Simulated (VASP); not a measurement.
# HoBi: structure and properties in VASP

Aim: relax HoBi with LDA + U, compute its properties on that cell and hold them against experiment. The steps: magnetic start: ferromagnetic, magnetic start: antiferromagnetic, q = (0, 0, 1/2), magnetic start: antiferromagnetic, q = (1/2, 1/2, 0), the orders side by side, first try, relaxing cell and atoms (LDA + U), density, ELF and potential (LDA + U), bands along the symmetry lines (LDA + U), total and projected DOS (LDA + U), independent-particle dielectric function (LDA + U), zone-centre phonons (LDA + U) and a single point (LDA + U) with a changed input. A warning ahead: between some runs the electronic state changes, as is said there, so values from before and after such a change belong to different solutions. The start is a cell from a database of measured crystal structures.

Calculated with VASP 6.6.1; LDA, DFT+U (Ho f 5 eV), spin-polarised from a ferromagnetic start (one magnetic atom a cell); plane waves and PAW (Ho, Bi_d), in the first sound run; inputs show where later runs differ.

**What experiment says.**

“Low temperature magnetic transitions of single crystal HoBi” (2013, arxiv:1309.1113) quotes from earlier work for HoBi, rock salt (quoted from earlier work): lattice constant a (cubic cell parameter) 0.62291 ± 3e-05 nm [literature value quoted in the introduction; measurement temperature not stated].

## (1) Starting point

Symmetry: Fm-3m, No. 225, cubic system. Conventional cell: a = 6.228 Å, b = 6.228 Å, c = 6.228 Å, α = 90.00°, β = 90.00°, γ = 90.00°. Ho has 6 Bi at 3.11 Å nearest. Bi has 6 Ho at 3.11 Å nearest. Farther neighbours are not listed.

Coordinates:

```xyz
2
Lattice="0.0000 3.1140 3.1140 3.1140 0.0000 3.1140 3.1140 3.1140 0.0000" Properties=species:S:1:pos:R:3 pbc="T T T"
Ho    0.0000    0.0000    0.0000
Bi    3.1140    3.1140    3.1140
```

## (2) Magnetic start: ferromagnetic

The properties of a magnet depend on its order, so a few collinear patterns are compared first on the cell as listed, beginning with all moments parallel. LDA, the lowest rung, knows the local density alone. A Hubbard U penalises fractional filling of the localised shell, which semilocal functionals favour.

Input file INCAR:

```
SYSTEM = HoBi
PREC = Accurate
ENCUT = 450
EDIFF = 1E-06
NELM = 150
ISMEAR = 1
SIGMA = 0.2
LREAL = .FALSE.
ALGO = Normal
GGA = CA
NBANDS = 28
ISPIN = 2
MAGMOM = 4 0
LDAU = .TRUE.
LDAUTYPE = 2
LDAUL = 3 -1
LDAUU = 5 0
LDAUJ = 0 0
LDAUPRINT = 1
LASPH = .TRUE.
LMAXMIX = 6
AMIX = 0.2
BMIX = 1E-04
AMIX_MAG = 0.8
BMIX_MAG = 1E-04
LORBIT = 11
LWAVE = .FALSE.
LCHARG = .FALSE.
KPAR = 4
ISIF = 2
```

Input file POSCAR:

```
HoBi
1.0
    0.0000000000      3.1140000000      3.1140000000
    3.1140000000      0.0000000000      3.1140000000
    3.1140000000      3.1140000000      0.0000000000
Ho Bi
1 1
Direct
    0.0000000000      0.0000000000      0.0000000000
    0.5000000000      0.5000000000      0.5000000000
```

Input file KPOINTS:

```
Automatic mesh
0
Gamma
6 6 6
0 0 0
```

Potentials, in the order of the species: Ho and Bi_d (PBE family, release 64).

The run is started by

```sh
> mpirun -np 4 vasp_std
```

Output:

```text
[banner, memory and clock lines left out]
running    4 mpi-ranks, on    1 nodes
 distrk:  each k-point on    1 cores,    4 groups
 distr:  one band on    1 cores,    1 groups

 POSCAR found type information on POSCAR HoBi
 POSCAR found :  2 types and       2 ions
|                                                                             |
|               ----> ADVICE to this user running VASP <----                  |
|                                                                             |
|     You enforced a specific xc type in the INCAR file but a different       |
|     [... a line on the potential file left out ...]
|     I HOPE YOU KNOW WHAT YOU ARE DOING!                                     |
|                                                                             |

 LDA part: xc-table for (Slater(with rela. corr.)+CA(PZ))
 , standard interpolation
 POSCAR, INCAR and KPOINTS ok, starting setup
 FFT: planning ... GRIDC
 FFT: planning ... GRID_SOFT
 FFT: planning ... GRID
 WAVECAR not read
 entering main loop
       N       E                     dE             d eps       ncg     rms          rms(c)
DAV:   1     0.277410883322E+03    0.27741E+03   -0.13887E+04  2484   0.580E+03
DAV:   2     0.351549240261E+02   -0.24226E+03   -0.22921E+03  2296   0.652E+02
DAV:   3    -0.299159864267E+01   -0.38147E+02   -0.36756E+02  2296   0.151E+02
DAV:   4    -0.692842756467E+01   -0.39368E+01   -0.38765E+01  3232   0.442E+01
DAV:   5    -0.746676954136E+01   -0.53834E+00   -0.53206E+00  3200   0.144E+01    0.297E+01
DAV:   6    -0.835486361047E+01   -0.88809E+00   -0.22247E+00  2660   0.545E+01    0.222E+01
DAV:   7    -0.883981793856E+01   -0.48495E+00   -0.47481E+00  2496   0.348E+01    0.232E+01
DAV:   8    -0.109695892508E+02   -0.21298E+01   -0.19504E+00  2988   0.382E+01    0.140E+01
DAV:   9    -0.109098695957E+02    0.59720E-01   -0.10014E+00  2744   0.473E+01    0.106E+01
DAV:  10    -0.109448275394E+02   -0.34958E-01   -0.39453E-01  3104   0.581E+00    0.186E+01
DAV:  11    -0.112263292350E+02   -0.28150E+00   -0.57434E-02  3004   0.534E+00    0.205E+01
DAV:  12    -0.112264188547E+02   -0.89620E-04   -0.94678E-03  3068   0.494E-01    0.188E+01
DAV:  13    -0.112310554819E+02   -0.46366E-02   -0.28549E-03  2708   0.133E+00    0.189E+01
DAV:  14    -0.117098642711E+02   -0.47881E+00   -0.59785E-01  2440   0.104E+01    0.257E+01
DAV:  15    -0.116919317804E+02    0.17932E-01   -0.24329E-01  2404   0.106E+01    0.214E+01
DAV:  16    -0.116688672731E+02    0.23065E-01   -0.19446E-02  3060   0.127E+00    0.172E+01
DAV:  17    -0.117498797817E+02   -0.81013E-01   -0.20824E-02  2472   0.357E+00    0.190E+01
DAV:  18    -0.116726228240E+02    0.77257E-01   -0.27891E-02  2536   0.366E+00    0.177E+01
DAV:  19    -0.116037321413E+02    0.68891E-01   -0.34620E-02  2720   0.420E+00    0.177E+01
DAV:  20    -0.116157563068E+02   -0.12024E-01   -0.17285E-02  3432   0.223E+00    0.244E+01
DAV:  21    -0.116271066830E+02   -0.11350E-01   -0.19599E-03  3056   0.362E-01    0.259E+01
DAV:  22    -0.116064624052E+02    0.20644E-01   -0.24125E-03  2840   0.121E+00    0.222E+01
DAV:  23    -0.115596694756E+02    0.46793E-01   -0.13339E-02  2828   0.208E+00    0.916E+00
DAV:  24    -0.115672992272E+02   -0.76298E-02   -0.32271E-03  3168   0.111E+00    0.948E+00
DAV:  25    -0.115585287064E+02    0.87705E-02   -0.65782E-04  3080   0.337E-01    0.565E+00
DAV:  26    -0.115600575929E+02   -0.15289E-02   -0.61541E-04  2808   0.691E-01    0.307E+00
DAV:  27    -0.115592324121E+02    0.82518E-03   -0.20065E-04  3388   0.177E-01    0.294E+00
DAV:  28    -0.115545247838E+02    0.47076E-02   -0.24250E-04  2636   0.333E-01    0.418E+00
DAV:  29    -0.115473592177E+02    0.71656E-02   -0.12744E-03  2668   0.408E-01    0.855E+00
DAV:  30    -0.115447823176E+02    0.25769E-02   -0.15859E-04  3052   0.235E-01    0.103E+01
[...]
DAV:  38    -0.115469511821E+02   -0.24423E-03   -0.32874E-03  3368   0.664E-01    0.164E+00
DAV:  39    -0.115473588934E+02   -0.40771E-03   -0.55183E-03  2456   0.225E+00    0.492E-01
DAV:  40    -0.115472398769E+02    0.11902E-03   -0.12271E-03  2980   0.246E-01    0.671E-01
DAV:  41    -0.115472327703E+02    0.71067E-05   -0.73251E-04  2672   0.821E-01    0.152E+00
DAV:  42    -0.115472704510E+02   -0.37681E-04   -0.10979E-04  3004   0.148E-01    0.114E+00
DAV:  43    -0.115472456896E+02    0.24761E-04   -0.11142E-05  2944   0.334E-02    0.667E-01
DAV:  44    -0.115472183299E+02    0.27360E-04   -0.59373E-06  2420   0.654E-02    0.392E-01
DAV:  45    -0.115471990105E+02    0.19319E-04   -0.49644E-05  2568   0.210E-01    0.402E-01
DAV:  46    -0.115471948932E+02    0.41173E-05   -0.19913E-05  3368   0.721E-02    0.288E-01
DAV:  47    -0.115471933188E+02    0.15744E-05   -0.29138E-06  1972   0.431E-02    0.255E-01
DAV:  48    -0.115471922209E+02    0.10979E-05   -0.68258E-06  2504   0.641E-02    0.183E-01
DAV:  49    -0.115471923880E+02   -0.16705E-06   -0.10977E-06  1540   0.159E-02
   1 F= -.11547192E+02 E0= -.11540196E+02  d E =-.209881E-01  mag=     3.6942
```

Elapsed: 27 s, on 4 MPI ranks of Intel Xeon 6975P-C (Granite Rapids), shared host; peak memory 0.76 GiB; 97 s of CPU time.

Lines that name or quote the potential files are left out of all logs, and their timing lines are given in words.

Parts of OUTCAR (step 2):

```text
ion  position               nearest neighbor table
   1  0.000  0.000  0.000-   2 3.11   2 3.11   2 3.11   2 3.11   2 3.11   2 3.11
   2  0.500  0.500  0.500-   1 3.11   1 3.11   1 3.11   1 3.11   1 3.11   1 3.11

  LATTYP: Found a face centered cubic cell.
 ALAT       =     6.2280000000

 Subroutine GETGRP returns: Found 48 space group operations
 (whereof 48 operations were pure point group operations)

The static configuration has the point symmetry O_h .

 Found     16 irreducible k-points:

   k-points           NKPTS =     16   k-points in BZ     NKDIM =     16   number of bands    NBANDS=     28

   dimension x,y,z NGX =    30 NGY =   30 NGZ =   30
   dimension x,y,z NGXF=    60 NGYF=   60 NGZF=   60

   ENCUT  =  450.0 eV  33.07 Ry    5.75 a.u.   7.62  7.62  7.62*2*pi/ulx,y,z

   NELECT =      36.0000    total number of electrons

 k-points in reciprocal lattice and weights: Automatic mesh
   0.00000000  0.00000000  0.00000000       0.005
   0.16666667  0.00000000  0.00000000       0.037
   0.33333333  0.00000000  0.00000000       0.037
   0.50000000  0.00000000  0.00000000       0.019
   0.16666667  0.16666667  0.00000000       0.028
   0.33333333  0.16666667  0.00000000       0.111
   0.50000000  0.16666667  0.00000000       0.111
  -0.33333333  0.16666667  0.00000000       0.111
  -0.16666667  0.16666667  0.00000000       0.056
[...]
-0.33333333  0.33333333  0.16666667       0.111
  -0.33333333  0.50000000  0.16666667       0.056

atom =   1  type =  1  l = 3

 onsite density matrix

spin component  1

  0.9912 -0.0000 -0.0008 -0.0000 -0.0000 -0.0000 -0.0000
 -0.0000  0.9922 -0.0000 -0.0000  0.0000  0.0000  0.0000
 -0.0008 -0.0000  0.9917  0.0000 -0.0000  0.0000  0.0000
 -0.0000 -0.0000  0.0000  0.9906  0.0000 -0.0000 -0.0000
 -0.0000  0.0000 -0.0000  0.0000  0.9917  0.0000  0.0008
 -0.0000  0.0000  0.0000 -0.0000  0.0000  0.9923 -0.0000
 -0.0000  0.0000  0.0000 -0.0000  0.0008 -0.0000  0.9912

spin component  2

  0.6171  0.0000  0.4754  0.0000  0.0000  0.0000 -0.0000
  0.0000  0.3068  0.0000  0.0000 -0.0000 -0.0000 -0.0000
  0.4754  0.0000  0.3717  0.0000 -0.0000  0.0000 -0.0000
  0.0000  0.0000  0.0000  0.9853 -0.0000 -0.0000 -0.0000
  0.0000 -0.0000 -0.0000 -0.0000  0.3717  0.0000 -0.4754
  0.0000 -0.0000  0.0000 -0.0000  0.0000  0.0034  0.0000
 -0.0000 -0.0000 -0.0000 -0.0000 -0.4754  0.0000  0.6171

 occupancies and eigenvectors

  o =  0.0034  v =  0.0000  0.0000  0.0000  0.0000  0.0000  0.0000  0.0000  0.0000  0.0000 -0.0000  0.0000  0.0000  1.0000  0.0000      0.0000  0.0000  0.0000  0.0000  0.0000  0.0000  0.0000  0.0000  0.0000  0.0000  0.0000  0.0000  0.0000  0.0000
  o =  0.0034  v =  0.0000  0.0000  0.0000  0.0000  0.0000  0.0000  0.0000 -0.0003 -0.0000  0.0004  0.0000  0.7906 -0.0000  0.6124      0.0000  0.0000  0.0000  0.0000  0.0000  0.0000  0.0000  0.0000  0.0000  0.0000  0.0000  0.0000  0.0000  0.0000
  o =  0.0034  v =  0.0000  0.0000  0.0000  0.0000  0.0000  0.0000  0.0000  0.6124  0.0000 -0.7906  0.0000  0.0004 -0.0000  0.0003      0.0000  0.0000  0.0000  0.0000  0.0000  0.0000  0.0000  0.0000  0.0000  0.0000  0.0000  0.0000  0.0000  0.0000
  o =  0.3068  v =  0.0000  0.0000  0.0000  0.0000  0.0000  0.0000  0.0000 -0.0000  1.0000  0.0000 -0.0000  0.0000 -0.0000 -0.0000      0.0000  0.0000  0.0000  0.0000  0.0000  0.0000  0.0000  0.0000  0.0000  0.0000  0.0000  0.0000  0.0000  0.0000
  o =  0.9853  v =  0.0000  0.0000  0.0000  0.0000  0.0000  0.0000  0.0000 -0.0000 -0.0000 -0.0000 -0.0001  0.6124 -0.0000 -0.7906      0.0000  0.0000  0.0000  0.0000  0.0000  0.0000  0.0000  0.0000  0.0000  0.0000  0.0000  0.0000  0.0000  0.0000
  o =  0.9853  v =  0.0000  0.0000  0.0000  0.0000  0.0000  0.0000  0.0000  0.7906  0.0000  0.6124  0.0000  0.0000  0.0000 -0.0000      0.0000  0.0000  0.0000  0.0000  0.0000  0.0000  0.0000  0.0000  0.0000  0.0000  0.0000  0.0000  0.0000  0.0000
  o =  0.9853  v =  0.0000  0.0000  0.0000  0.0000  0.0000  0.0000  0.0000  0.0000  0.0000 -0.0000 -1.0000 -0.0000 -0.0000  0.0000      0.0000  0.0000  0.0000  0.0000  0.0000  0.0000  0.0000  0.0000  0.0000  0.0000  0.0000  0.0000  0.0000  0.0000
  o =  0.9906  v =  0.0003  0.0000  0.0003 -0.0000  0.6124  0.0000 -0.7906  0.0000  0.0000  0.0000  0.0000  0.0000  0.0000  0.0000      0.0000  0.0000  0.0000  0.0000  0.0000  0.0000  0.0000  0.0000  0.0000  0.0000  0.0000  0.0000  0.0000  0.0000
  o =  0.9906  v =  0.7906 -0.0000  0.6124 -0.0000 -0.0003 -0.0000  0.0003  0.0000  0.0000  0.0000  0.0000  0.0000  0.0000  0.0000      0.0000  0.0000  0.0000  0.0000  0.0000  0.0000  0.0000  0.0000  0.0000  0.0000  0.0000  0.0000  0.0000  0.0000
  o =  0.9906  v =  0.0000 -0.0000  0.0000  1.0000  0.0000 -0.0000 -0.0000  0.0000  0.0000  0.0000  0.0000  0.0000  0.0000  0.0000      0.0000  0.0000  0.0000  0.0000  0.0000  0.0000  0.0000  0.0000  0.0000  0.0000  0.0000  0.0000  0.0000  0.0000
  o =  0.9922  v = -0.0000 -1.0000  0.0000 -0.0000  0.0000  0.0000  0.0000  0.0000  0.0000  0.0000  0.0000  0.0000  0.0000  0.0000      0.0000  0.0000  0.0000  0.0000  0.0000  0.0000  0.0000  0.0000  0.0000  0.0000  0.0000  0.0000  0.0000  0.0000
  o =  0.9923  v =  0.0000  0.0000 -0.0000  0.0000  0.0000  1.0000  0.0000  0.0000  0.0000  0.0000  0.0000  0.0000  0.0000  0.0000      0.0000  0.0000  0.0000  0.0000  0.0000  0.0000  0.0000  0.0000  0.0000  0.0000  0.0000  0.0000  0.0000  0.0000
  o =  0.9923  v =  0.6124 -0.0000 -0.7906 -0.0000  0.0000 -0.0000  0.0000  0.0000  0.0000  0.0000  0.0000  0.0000  0.0000  0.0000      0.0000  0.0000  0.0000  0.0000  0.0000  0.0000  0.0000  0.0000  0.0000  0.0000  0.0000  0.0000  0.0000  0.0000
  o =  0.9923  v =  0.0000 -0.0000 -0.0000 -0.0000 -0.7906  0.0000 -0.6124  0.0000  0.0000  0.0000  0.0000  0.0000  0.0000  0.0000      0.0000  0.0000  0.0000  0.0000  0.0000  0.0000  0.0000  0.0000  0.0000  0.0000  0.0000  0.0000  0.0000  0.0000

 average (electrostatic) potential at core
       1 -36.8982       2-104.9324

 E-fermi :   4.4709

 spin component 1
 k-point     1 :       0.0000    0.0000    0.0000
  band No.  band energies     occupation
    ...
     13      -1.5365      1.00000
     14      -1.5365      1.00000
     15      -0.6339      1.00000
     16      -0.6339      1.00000
     17      -0.6339      1.00000
     18       5.9531     -0.00000
     19       5.9531     -0.00000
     20       5.9531     -0.00000
     21       6.2173     -0.00000
     22       6.2173     -0.00000
    ...

 k-point     2 :       0.1667    0.0000    0.0000
  band No.  band energies     occupation
    ...
     14      -1.5361      1.00000
     15      -0.6330      1.00000
     16      -0.6232      1.00000
     17      -0.6232      1.00000
     18       3.5661      1.00000
     19       4.6712     -0.02527
     20       4.6712     -0.02527
     21       6.5270     -0.00000
     22       6.6460     -0.00000
     23       6.6460     -0.00000
    ...

 k-point     3 :       0.3333    0.0000    0.0000
  band No.  band energies     occupation
    ...
     16      -0.5995      1.00000
     17      -0.5995      1.00000
     18       1.4086      1.00000
     19       3.5974      1.00000
     20       3.5974      1.00000
     21       6.9479     -0.00000
     22       7.4186     -0.00000
     23       7.4186     -0.00000
     24       9.9411      0.00000
     25      10.9654      0.00000
    ...

 k-point     4 :       0.5000    0.0000    0.0000
  band No.  band energies     occupation
    ...
     16      -0.5859      1.00000
     17      -0.5648      1.00000
     18       0.4813      1.00000
     19       3.2185      1.00000
     20       3.2185      1.00000
     21       7.9909     -0.00000
     22       7.9909     -0.00000
     23       8.0200     -0.00000
     24       8.1941     -0.00000
     25      11.4585      0.00000
    ...

 k-point     5 :       0.1667    0.1667    0.0000
  band No.  band energies     occupation
    ...
     14      -1.5399      1.00000
     15      -0.6265      1.00000
     16      -0.6265      1.00000
     17      -0.6197      1.00000
     18       3.1573      1.00000
     19       4.8515     -0.01080
     20       4.8515     -0.01080
     21       5.6779     -0.00000
     22       7.4073     -0.00000
     23       7.6298     -0.00000
    ...

 k-point     6 :       0.3333    0.1667    0.0000
  band No.  band energies     occupation
    ...
     16      -0.6118      1.00000
     17      -0.5972      1.00000
     18       1.9002      1.00000
     19       3.6702      1.00000
     20       4.0978      1.01204
     21       6.0556     -0.00000
     22       7.7178     -0.00000
     23       7.7564     -0.00000
     24       9.1833      0.00000
     25       9.5401      0.00000
    ...

  Total       -0.0704989     -0.0704989     -0.0704989      0.0000000     -0.0000000     -0.0000000
  in kB       -1.8702817     -1.8702817     -1.8702817      0.0000000     -0.0000000     -0.0000000
  external PRESSURE =      -1.8702817 kB  Pullay stress =       0.0000000 kB

  energy-cutoff  :      450.00
  volume of cell :       60.39
      direct lattice vectors                 reciprocal lattice vectors
     0.000000000  3.114000000  3.114000000    -0.160565189  0.160565189  0.160565189
     3.114000000  0.000000000  3.114000000     0.160565189 -0.160565189  0.160565189
     3.114000000  3.114000000  0.000000000     0.160565189  0.160565189 -0.160565189

 POSITION                                       TOTAL-FORCE (eV/Angst)
 -----------------------------------------------------------------------------------
      0.00000      0.00000      0.00000        -0.000000      0.000000     -0.000000
      3.11400      3.11400      3.11400         0.000000     -0.000000      0.000000
 -----------------------------------------------------------------------------------
    total drift:                                0.000000      0.000000      0.000000

  FREE ENERGIE OF THE ION-ELECTRON SYSTEM (eV)
  ---------------------------------------------------
  free  energy   TOTEN  =       -11.5471923880 eV

  energy  without entropy=      -11.5262042690  energy(sigma->0) =      -11.54019635

 total charge
# of ion       s       p       d       f       tot
--------------------------------------------------
    1        2.065   5.721   0.476  10.207  18.469
    2        1.434   1.764   9.887   0.000  13.085
--------------------------------------------------
tot          3.499   7.485  10.363  10.207  31.554

 magnetization (x)
# of ion       s       p       d       f       tot
--------------------------------------------------
    1        0.002  -0.027   0.018   3.666   3.660
    2       -0.002  -0.015  -0.000   0.000  -0.017
--------------------------------------------------
tot          0.000  -0.042   0.018   3.666   3.643

[... 6 further parts left out ...]
```

The k-mesh is coarse for a metal. DFT+U on an f shell has many metastable occupations, and no search among them was made; in a cell of high symmetry a shell can also be held partly filled, which no real ion shows. The PAW data sets were made with PBE, a small mismatch for LDA.

This step gave:

- SCF cycles: 49
- electrons: 36
- bands: 28
- irreducible k-points: 16
- symmetry operations: 48
- free energy (TOTEN): -11.55 eV
- energy at zero smearing: -11.54 eV
- Fermi energy: 4.471 eV
- pressure: -0.1870 GPa
- moment of the cell, from the last line of the log: 3.694 μB
- metallic, judged on the points sampled: yes

Spin moment in the PAW sphere by atom:

```tsv
atom	spin moment in the PAW sphere (μB)
Ho1	3.66
Bi2	-0.02
```

The run ends ferromagnetic with a largest moment of 3.66 μB, and the mesh shows no gap.

(Continued in part 2 of 11.)

[Lines on the potential files, build, host, timing and source positions are cut from VASP's logs without a mark.]

[Logs are printed without paths, hosts, clocks, repeated set-up lines and the standing remarks that a program may print on its own settings, such as how far it seeks lower states.]

[Hosts, paths, dates, database ids (printed as entryN), source tags and the programs' standing remarks are cut or masked in the printed files.]

[In band tables of VASP the shares of atoms and orbitals are scaled to a sum of 1 inside the atoms' spheres.]
